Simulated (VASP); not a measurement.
# GW on MoS2, part 5 of 5

How does the gap of MoS2 change from the starting functional to GW? The cell has space group P6_3/mmc. The start is a cell from a database of measured crystal structures.

VASP 6.6.1, plane waves and PAW; the level of theory is named at each step.

So far, quasiparticle gap on the mesh (eV): step 5 (evGW0, evGW0 on LDA) 1.79; step 6 (evGW, evGW on LDA) 1.83. Also gap on the k-mesh (eV): step 4 (empty bands, functional LDA) 0.935; step 7 (orbitals for another starting point) 0.935.

The database entry behind the starting cell differs from later determinations by our own check (about 0.3 % long), so it need not match the best structure at ambient conditions.

## (8) Another starting point

This step: HSE06, no spin polarisation; plane waves and PAW (Mo_sv_GW, S_GW) (VASP 6.6.1).

To see how much the result owes to its start, the ground state is made again with HSE06. A small SIGMA keeps every occupation at zero or full.

The input, INCAR:

```
SYSTEM = MoS2
PREC = Accurate
ENCUT = 370
EDIFF = 1E-08
NELM = 100
ISMEAR = 0
SIGMA = 0.01
LREAL = .FALSE.
ALGO = Normal
LHFCALC = .TRUE.
AEXX = 0.25
GGA = PE
HFSCREEN = 0.2
LASPH = .TRUE.
NBANDS = 32
PRECFOCK = Fast
LORBIT = 11
LWAVE = .TRUE.
LCHARG = .FALSE.
```

The input, POSCAR:

```
MoS2
1.0
    3.1690000000      0.0000000000      0.0000000000
   -1.5845000000      2.7444345046      0.0000000000
    0.0000000000      0.0000000000     12.3240000000
Mo S
2 4
Direct
    0.3333333333      0.6666666667      0.2500000000
    0.6666666667      0.3333333333      0.7500000000
    0.3333333333      0.6666666667      0.6247813319
    0.6666666667      0.3333333333      0.1247813319
    0.3333333333      0.6666666667      0.8752186681
    0.6666666667      0.3333333333      0.3752186681
```

The input, KPOINTS:

```
Automatic mesh
0
Gamma
3 3 1
0 0 0
```

PAW data sets: Mo_sv_GW and S_GW (LDA family, release 64).

The WAVECAR or CHGCAR of an earlier step is read.

Command:

```
> mpirun -np 4 vasp_std
```

The program printed:

```text
[banner, memory and clock lines left out]
running    4 mpi-ranks, on    1 nodes
 distrk:  each k-point on    4 cores,    1 groups
 distr:  one band on    1 cores,    4 groups

 POSCAR found type information on POSCAR MoS
 POSCAR found :  2 types and       6 ions
 [... a notice as in an earlier step ...]

 LDA part: xc-table for (Slater+PW92), standard interpolation
 found WAVECAR, reading the header
 POSCAR, INCAR and KPOINTS ok, starting setup
 FFT: planning ... GRIDC
 FFT: planning ... GRID_SOFT
 FFT: planning ... GRID
 reading WAVECAR
 the WAVECAR file was read successfully
 initial charge from wavefunction
 entering main loop
       N       E                     dE             d eps       ncg     rms          rms(c)
DAV:   1    -0.530712615300E+02   -0.53071E+02   -0.20028E+00   264   0.122E+01    0.170E+00
DAV:   2    -0.530463408124E+02    0.24921E-01   -0.20252E-01   288   0.409E+00    0.652E-01
DAV:   3    -0.530571179931E+02   -0.10777E-01   -0.57544E-02   312   0.140E+00    0.551E-01
[... 10 lines left out ...]
DAV:  14    -0.530528035435E+02   -0.46448E-07   -0.53108E-08   216   0.175E-03    0.191E-03
DAV:  15    -0.530528036232E+02   -0.79704E-07   -0.27290E-08   208   0.113E-03    0.125E-03
DAV:  16    -0.530528036330E+02   -0.97671E-08   -0.10593E-08   176   0.680E-04
   1 F= -.53052804E+02 E0= -.53052804E+02  d E =-.531235E-14
 writing wavefunctions
```

Run time: 59 s. Hardware: 4 MPI ranks of Intel Xeon 6975P-C (Granite Rapids), shared host; peak memory 0.92 GiB.

From OUTCAR (step 8):

```text
   k-points           NKPTS =      3   k-points in BZ     NKDIM =      9   number of bands    NBANDS=     32

   NELECT =      52.0000    total number of electrons

  exchange ACFDT corr.  =         0.00000000  see jH, gK, PRB 81, 115126

 E-fermi :   7.1951

 k-point     1 :       0.0000    0.0000    0.0000
  band No.  band energies     occupation
    ...
     22       4.6105      2.00000
     23       4.6105      2.00000
     24       5.6023      2.00000
     25       5.9489      2.00000
     26       7.1446      2.00000
     27       9.9594      0.00000
     28       9.9609      0.00000
     29       9.9815      0.00000
     30       9.9820      0.00000
     31      10.1831      0.00000
    ...

 POSITION                                       TOTAL-FORCE (eV/Angst)
 -----------------------------------------------------------------------------------
     -0.00000      1.82962      3.08100        -0.000000     -0.000000     -0.000000
      1.58450      0.91481      9.24300         0.000000      0.000000     -0.000000
     -0.00000      1.82962      7.69981        -0.000000     -0.000000      0.362232
      1.58450      0.91481      1.53781        -0.000000     -0.000000      0.362232
     -0.00000      1.82962     10.78619         0.000000     -0.000000     -0.362232
      1.58450      0.91481      4.62419        -0.000000     -0.000000     -0.362232
 -----------------------------------------------------------------------------------
    total drift:                                0.000001      0.000005     -0.000012

  FREE ENERGIE OF THE ION-ELECTRON SYSTEM (eV)
  ---------------------------------------------------
  free  energy   TOTEN  =       -53.0528036330 eV

  energy  without entropy=      -53.0528036330  energy(sigma->0) =      -53.05280363

[... 8 parts as in an earlier step ...]

[... 5 further parts left out ...]
```

The k-mesh is coarse for exact exchange; levels may shift by about 0.1 eV on a finer one. The PAW data sets were made with LDA, a small mismatch for this functional.

Numbers from this step:

* free energy (TOTEN): -53.0528 eV
* Fermi energy: 7.195 eV
* gap on the k-mesh: 1.569 eV
* least direct gap on the k-mesh: 2.270 eV

## (9) Empty bands, functional HSE06

The next step needs empty bands that the ground-state run didn't converge, so the Hamiltonian is diagonalised exactly for NBANDS bands, in a single step. LOPTICS writes the k-derivatives of the orbitals (WAVEDER), which give the long-wavelength limit of the screening.

The input, INCAR:

```
SYSTEM = MoS2
PREC = Accurate
ENCUT = 370
ISMEAR = 0
SIGMA = 0.01
LREAL = .FALSE.
LHFCALC = .TRUE.
AEXX = 0.25
GGA = PE
HFSCREEN = 0.2
LASPH = .TRUE.
NBANDS = 448
PRECFOCK = Fast
ALGO = Exact
NELM = 1
LWAVE = .TRUE.
LCHARG = .FALSE.
LOPTICS = .TRUE.
NEDOS = 1000
CSHIFT = 0.1
```

POSCAR is that of step 8.

KPOINTS is that of step 8.

The run starts from files that an earlier step left in the folder.

Command:

```
> mpirun -np 4 vasp_std
```

The program printed:

```text
[banner, memory and clock lines left out]
running    4 mpi-ranks, on    1 nodes
[...]
[... a notice as in an earlier step ...]

 LDA part: xc-table for (Slater+PW92), standard interpolation
 found WAVECAR, reading the header
  number of bands has changed, file:    32 present:   448
  trying to continue reading WAVECAR, but it might fail
 POSCAR, INCAR and KPOINTS ok, starting setup
[...]
reading WAVECAR
 random initialization beyond band           32
 the WAVECAR file was read successfully
 initial charge from wavefunction
 entering main loop
       N       E                     dE             d eps       ncg     rms          rms(c)
DIA:   1    -0.530528036451E+02   -0.53053E+02    0.00000E+00     0   0.000E+00
   1 F= -.53052804E+02 E0= -.53052804E+02  d E =-.127765E-74
 writing wavefunctions
 optical routines
 imaginary and real dielectric function
 recalculating local potential from charge density
 direction            1
 direction            2
 direction            3
```

Wall time 2.5 min (4 MPI ranks); peak memory 1.4 GiB; 9.7 min of CPU time.

OUTCAR, selected parts (step 9):

```text
 POSITION                                       TOTAL-FORCE (eV/Angst)
 -----------------------------------------------------------------------------------
     -0.00000      1.82962      3.08100        -0.000000     -0.000000      0.000000
      1.58450      0.91481      9.24300         0.000000      0.000000      0.000000
     -0.00000      1.82962      7.69981         0.000000     -0.000000      0.362248
      1.58450      0.91481      1.53781         0.000000      0.000000      0.362248
     -0.00000      1.82962     10.78619        -0.000000     -0.000000     -0.362248
      1.58450      0.91481      4.62419         0.000000      0.000000     -0.362248
 -----------------------------------------------------------------------------------
    total drift:                               -0.000001     -0.000001      0.000012

  FREE ENERGIE OF THE ION-ELECTRON SYSTEM (eV)
  ---------------------------------------------------
  free  energy   TOTEN  =       -53.0528036451 eV

  energy  without entropy=      -53.0528036451  energy(sigma->0) =      -53.05280365

[... 2 parts as in an earlier step ...]

[... 1 further part left out ...]
[key lines of the parts left out:]
E-fermi :   7.2731
```

## (10) G0W0

This step: G0W0 on HSE06, no spin polarisation; plane waves and PAW (Mo_sv_GW, S_GW) (VASP 6.6.1).

One pass of GW corrects the levels to first order, with G and W from the starting orbitals.

The input, INCAR:

```
SYSTEM = MoS2
PREC = Accurate
ENCUT = 370
ISMEAR = 0
SIGMA = 0.01
LREAL = .FALSE.
LHFCALC = .TRUE.
AEXX = 0.25
GGA = PE
HFSCREEN = 0.2
LASPH = .TRUE.
NBANDS = 448
PRECFOCK = Fast
ALGO = EVGW0
NELMGW = 1
ENCUTGW = 150
NOMEGA = 48
NBANDSGW = 36
LWAVE = .FALSE.
LCHARG = .FALSE.
```

POSCAR is that of step 9.

KPOINTS is that of step 9.

The WAVECAR or CHGCAR of an earlier step is read.

Command:

```
> mpirun -np 4 vasp_std
```

The program printed:

```text
[banner, memory and clock lines left out]
running    4 mpi-ranks, on    1 nodes
 distrk:  each k-point on    4 cores,    1 groups
 distr:  one band on    1 cores,    4 groups

 POSCAR found type information on POSCAR MoS
 POSCAR found :  2 types and       6 ions
 [... a notice as in an earlier step ...]

 [... a notice as in an earlier step ...]

 LDA part: xc-table for (Slater+PW92), standard interpolation
 found WAVECAR, reading the header
 POSCAR, INCAR and KPOINTS ok, starting setup
 FFT: planning ... GRIDC
 FFT: planning ... GRID_SOFT
 FFT: planning ... GRID
 reading WAVECAR
 the WAVECAR file was read successfully
 initial charge from wavefunction
 available memory per node:     95.90 GB, setting MAXMEM to     98203

 The Fermi energy was updated, please check that it is located mid-gap
 values below the HOMO (VB) or above the LUMO (CB) will cause erroneous energies
 E-fermi :   7.9292

 calculate exact exchange contribution
 the WAVEDER file was read successfully
 [... a notice as in an earlier step ...]

energies w=
    0.000    0.000    0.987    0.000    1.970    0.000    2.945    0.000
    3.909    0.000    4.859    0.000    5.792    0.000    6.709    0.000
    7.609    0.000    8.492    0.000    9.359    0.000   10.212    0.000
[... 4 lines left out ...]
   25.762    0.000   27.063    0.000   28.476    0.000   30.025    0.000
   31.737    0.000   33.648    0.000   35.807    0.000   38.276    0.000
   41.135    0.000   44.496    0.000   48.518    0.000   53.426    0.000
   59.561    0.000   67.454    0.000   77.986    0.000   92.737    0.000
  114.830    0.000  151.450    0.000  223.628    0.000  430.583    0.000
 responsefunction array rank=     468
 LDA part: xc-table for (Slater+PW92), standard interpolation

 min. memory requirement per mpi rank    312.7 MB, per node   1250.7 MB

 allocating  12 responsefunctions rank=   468
 shmem allocating  48 responsefunctions rank=   468
 response function shared by NCSHMEM nodes    1
 Doing           12  frequencies on each core in blocks of           48
NQ=   1    0.0000    0.0000    0.0000,
|.........|.........|.........|.........|.........|.........|.........|.........
 performed        294000 updates of chi_q(r,r)
[... 3 lines left out ...]
 performed        781000 updates of chi_q(r,r)
 total number of BLAS operations       1287.88 Gflops
NQ=   3    0.3333    0.3333    0.0000,
|.........|.........|.........|.........|.........|.........|.........|.........
 performed       1139000 updates of chi_q(r,r)
 total number of BLAS operations       1908.49 Gflops
 resolving degeneracies of screened two electron integrals

 calculate QP shifts <psi_nk| G(iteration)W_0 |psi_nk>: iteration 1
 entering main loop
```

Elapsed: 71 s, on 4 MPI ranks; peak memory 1.9 GiB; 4.5 min of CPU time.

From OUTCAR (step 10):

```text
   NELECT =      52.0000    total number of electrons

 E-fermi :   7.9292

 QP shifts <psi_nk| G(iteration)W_0 |psi_nk>: iteration 1
 for sc-GW calculations column KS-energies equals QP-energies in previous step
 and V_xc(KS)=  KS-energies - (<T + V_ion + V_H > + <T+V_H+V_ion>^1  + <V_x>^1)
 k-point   1 :       0.0000    0.0000    0.0000
  band No.  KS-energies  QP-energies   sigma(KS)   V_xc(KS)     V^pw_x(r,r')   Z            occupation Imag(sigma)
    ...
     23       4.6106       4.6702     -16.3760     -16.4529     -18.0055       0.7755       2.0000       0.2471
     24       5.6024       5.5037     -14.5823     -14.4560     -16.6224       0.7814       2.0000       0.2548
     25       5.9490       5.9674     -15.5023     -15.5260     -16.4179       0.7763       2.0000       0.1930
     26       7.1447       7.1690     -16.4200     -16.4514     -17.1015       0.7753       2.0000       0.1503
     27       9.9593      10.1837     -14.8389     -15.1265     -10.5445       0.7802       0.0000      -0.2777
     28       9.9593      10.1837     -14.8389     -15.1265     -10.5445       0.7802       0.0000      -0.2777
     29       9.9815      10.1994     -14.7565     -15.0359     -10.4656       0.7800       0.0000      -0.2778
     30       9.9815      10.1994     -14.7565     -15.0359     -10.4656       0.7800       0.0000      -0.2778
    ...

 k-point   2 :       0.3333   -0.0000    0.0000
  band No.  KS-energies  QP-energies   sigma(KS)   V_xc(KS)     V^pw_x(r,r')   Z            occupation Imag(sigma)
    ...
     23       4.7309       4.6710     -14.7217     -14.6445     -16.8819       0.7753       2.0000       0.2836
     24       4.7374       4.7512     -15.4927     -15.5105     -17.3974       0.7767       2.0000       0.2662
     25       5.1460       5.1938     -15.2400     -15.3014     -16.4930       0.7787       2.0000       0.2318
     26       5.4001       5.4638     -15.5738     -15.6557     -16.7654       0.7778       2.0000       0.2208
     27       9.2175       9.4247     -15.1764     -15.4439     -10.9694       0.7745       0.0000      -0.2815
     28       9.3126       9.6066     -16.0475     -16.4291     -11.8106       0.7706       0.0000      -0.2790
     29       9.4720       9.7623     -16.1590     -16.5367     -11.8705       0.7686       0.0000      -0.2881
     30       9.9631      10.1935     -15.9005     -16.1996     -11.5044       0.7704       0.0000      -0.3243
    ...

[... 9 parts as in an earlier step ...]

[... 2 further parts left out ...]
```

This step gave:

| Item | Value |
| --- | --- |
| quasiparticle gap on the mesh | 1.851 eV |
| smallest direct quasiparticle gap on the mesh | 2.500 eV |
| gap of the starting orbitals on the mesh | 1.569 eV |

GW takes the gap from 1.569 to 1.851 eV. That is +166 meV against the one-shot pass on LDA. Spin-orbit coupling is left out. The value holds for 448 bands, ENCUTGW = 150 eV and this mesh, and isn't shown to be converged in them. VASP warns that the automatic setting of its frequency mesh failed and advises more k points, so the value is in doubt.

## (11) Summary

This step: GW series: evGW0 on LDA, evGW on LDA, G0W0 on HSE06; plane waves and PAW (VASP 6.6.1).

No new run; the numbers come from the runs before.

Cost is wall time times ranks on a shared host, with the step that makes the empty bands. GW runs:

```
        level  bands  ENCUTGW (eV)  NOMEGA  k mesh  starting gap (eV)  quasiparticle gap (eV)  direct gap (eV)  cost (core minutes)
 evGW0 on LDA    448           150      48   3x3x1             0.9352                   1.787            2.377                 18.7
  evGW on LDA    448           150      48   3x3x1             0.9352                   1.829            2.426                15.43
G0W0 on HSE06    448           150      48   3x3x1              1.569                   1.851              2.5                 14.8
```

## (12) Summary of results

| Quantity | Value |
| --- | --- |
| evGW0 on LDA, 448 bands, ENCUTGW 150 eV, NOMEGA 48, mesh 3×3×1 | 0.935 → 1.787 eV |
| evGW on LDA, 448 bands, ENCUTGW 150 eV, NOMEGA 48, mesh 3×3×1 | 0.935 → 1.829 eV |
| G0W0 on HSE06, 448 bands, ENCUTGW 150 eV, NOMEGA 48, mesh 3×3×1 | 1.569 → 1.851 eV |

What this shows: evGW0 gives a quasiparticle gap of 1.787 eV on the mesh, 0.85 eV over the LDA gap on the same mesh. On mesh and path the starting valence top lies at Γ and the conduction bottom at (0.182, 0.182, 0), so the starting gap is indirect. The GW mesh misses an edge: at the starting level the gap along the path is 0.09 eV smaller, and with that offset the quasiparticle gap would be about 1.70 eV. Over the final values of the levels run here the gap spans 1.79 to 1.85 eV. In evGW0 the first pass, which is the one-shot result, gives 1.685 eV and pass 4 gives 1.787 eV; the last pass changed the gap by +2 meV, so the loop is converged. In evGW the first pass, which is the one-shot result, gives 1.685 eV and pass 4 gives 1.829 eV; the last pass changed the gap by +5 meV, so the loop is converged. One-shot gaps: 1.685 eV from LDA and 1.851 eV from HSE06. The starting gaps span 0.63 eV and the one-shot gaps 0.17 eV. Bands, response cutoff and mesh weren't tested for convergence. On a mesh this coarse the value is a test of cost more than a converged gap. Spin-orbit coupling is left out; with Mo in the cell it can split or shift band edges, by an amount that depends on which atoms form them and isn't tested here. The given cell is kept, although it stands at -3.4 GPa at LDA and ENCUT = 370 eV, which holds the mismatch of the given cell with this functional and any basis-set error; the relaxation of the atoms, at LDA and ENCUT = 400 eV, gave -3.3 GPa. The atoms were relaxed with other settings, and carry forces of up to 0.25 eV/Å in the first static run, at LDA. VASP warned that the automatic setting of its frequency mesh failed, and advised more k points, in all GW runs. Those values are in doubt. Not tabulated here, as repeats of values shown or as unfit to read for their mesh, reference level or band range: gaps (empty bands, relaxation); eps2 curves (empty bands); eps1 curves and static values (empty bands).

## Going back to the frequency grid

The main run discussed here is shown in an earlier part, not in this one.

One thing was left open. The log of the run of evGW0 on LDA for MoS2 with 448 bands and a gap of 1.787 eV says:

```text
 -----------------------------------------------------------------------------
|                                                                             |
|           W    W    AA    RRRRR   N    N  II  N    N   GGGG   !!!           |
|           W    W   A  A   R    R  NN   N  II  NN   N  G    G  !!!           |
|           W    W  A    A  R    R  N N  N  II  N N  N  G       !!!           |
|           W WW W  AAAAAA  RRRRR   N  N N  II  N  N N  G  GGG   !            |
|           WW  WW  A    A  R   R   N   NN  II  N   NN  G    G                |
|           W    W  A    A  R    R  N    N  II  N    N   GGGG   !!!           |
|                                                                             |
|     Automatic setting of frequency mesh for GW failed. Frequency mesh       |
|     properly not suitable for determining QP energies. Consider             |
|     increasing number of kpoints.                                           |
|                                                                             |
 -----------------------------------------------------------------------------
```

The input set NOMEGA = 48 and nothing else about the grid, which reaches 393 eV with a spacing of 0.78 eV near 10 eV. Its first step, 0.92 eV, is too large beside a starting gap of 0.94 eV. The warning suggests more k points, but the grid itself can be refined on the same mesh. Unless CSHIFT is set, fewer frequencies also mean a wider broadening of the response, and a wide broadening shifts the quasiparticle levels.

The cure is more frequencies, with the end of the grid's dense part (OMEGAMAX) set by hand. CSHIFT is fixed as well, or the broadening would change with every grid. After a fresh ground state and empty bands, the GW step runs with these changes:

```diff
-NOMEGA = 48
+NOMEGA = 384
+MAXMEM = 1400
+OMEGAMAX = 30
+CSHIFT = 0.2
```

MAXMEM only caps each rank's memory. Started by `mpirun -np 16 vasp_std`, it gives these band edges in OUTCAR:

```text
 k-point   1 :       0.0000    0.0000    0.0000
  band No. old QP-enery  QP-energies   sigma(KS)   T+V_ion+V_H  V^pw_x(r,r')   Z            occupation Imag(sigma)
    ...
     26       7.4071       7.4091     -16.3073      23.7171     -17.0296       0.7441       2.0000       0.0175
    ...
 k-point   3 :       0.3333    0.3333    0.0000
  band No. old QP-enery  QP-energies   sigma(KS)   T+V_ion+V_H  V^pw_x(r,r')   Z            occupation Imag(sigma)
    ...
     27       8.9853       8.9900     -16.8214      25.8131     -12.2702       0.7281       0.0000      -0.0480
```

The series that tests it:

| run | NOMEGA | OMEGAMAX (eV) | CSHIFT (eV) | spacing near 10 eV (eV) | grid warning | gap (eV) | wall time |
| --- | --- | --- | --- | --- | --- | --- | --- |
| first run | 48 | default | default | 0.78 | yes | 1.787 | 4.5 min |
| the same again | 48 | default | default | 0.78 | yes | 1.788 | 6.7 min |
| test | 192 | 30 | 0.4 | 0.31 | no | 1.602 | 5 min |
| test | 192 | 30 | 0.2 | 0.31 | no | 1.584 | 4 min |
| rerun | 384 | 30 | 0.2 | 0.15 | no | 1.581 | 6.8 min |

Doubling the grid from 192 to 384 points moves the gap by 3 meV, and the warning is gone. Halving the broadening from 0.4 to 0.2 eV moves it by 18 meV. That leaves about 0.02 eV of doubt from the frequency integration. The first run was on 4 MPI ranks of Intel Xeon 6975P-C (Granite Rapids), shared host. The new runs used another build of VASP 6.6.1, on 16 MPI ranks of AMD EPYC (Zen 4) in a virtual machine, shared host.

Each of these GW runs was repeated in this way:

| run | first gap (eV) | rerun (eV) | change (eV) | direct gap (eV) | NOMEGA | last doubling (eV) | wall time, on various hosts |
| --- | --- | --- | --- | --- | --- | --- | --- |
| evGW0 on LDA | 1.787 | 1.581 | -0.206 | 2.377 → 2.164 | 48 → 384 | -0.003 | 4.5 min (4 ranks) → 6.8 min (16 ranks) |
| evGW on LDA | 1.829 | 1.666 | -0.163 | 2.426 → 2.258 | 48 → 384 | -0.007 | 3.7 min (4 ranks) → 5.3 min (16 ranks) |
| G0W0 on HSE06 (step 10) | 1.851 | 1.693 | -0.159 | 2.500 → 2.341 | 48 → 384 | -0.006 | 71 s (4 ranks) → 1.8 min (16 ranks) |

The coarse grids put every gap too high, by 0.16 to 0.21 eV. The reruns' values replace them. The error isn't the same in every run: differences between these gaps change by up to 0.05 eV, so comparisons between the runs should be read from the reruns too. Any other number above that rests on the quasiparticle levels is still that of the coarse grid. Convergence in the bands, the response cutoff and the k mesh is a separate matter, which this test doesn't settle.

[Lines on the potential files, build, host, timing and source positions are cut from VASP's logs without a mark.]

[Logs are printed without paths, hosts, clocks, repeated set-up lines and the standing remarks that a program may print on its own settings, such as how far it seeks lower states.]

[Hosts, paths, dates, database ids (printed as entryN), source tags and the programs' standing remarks are cut or masked in the printed files.]

[Pressures printed for these runs are not shown converged in the cutoff: they can be off by several GPa and have the wrong sign.]
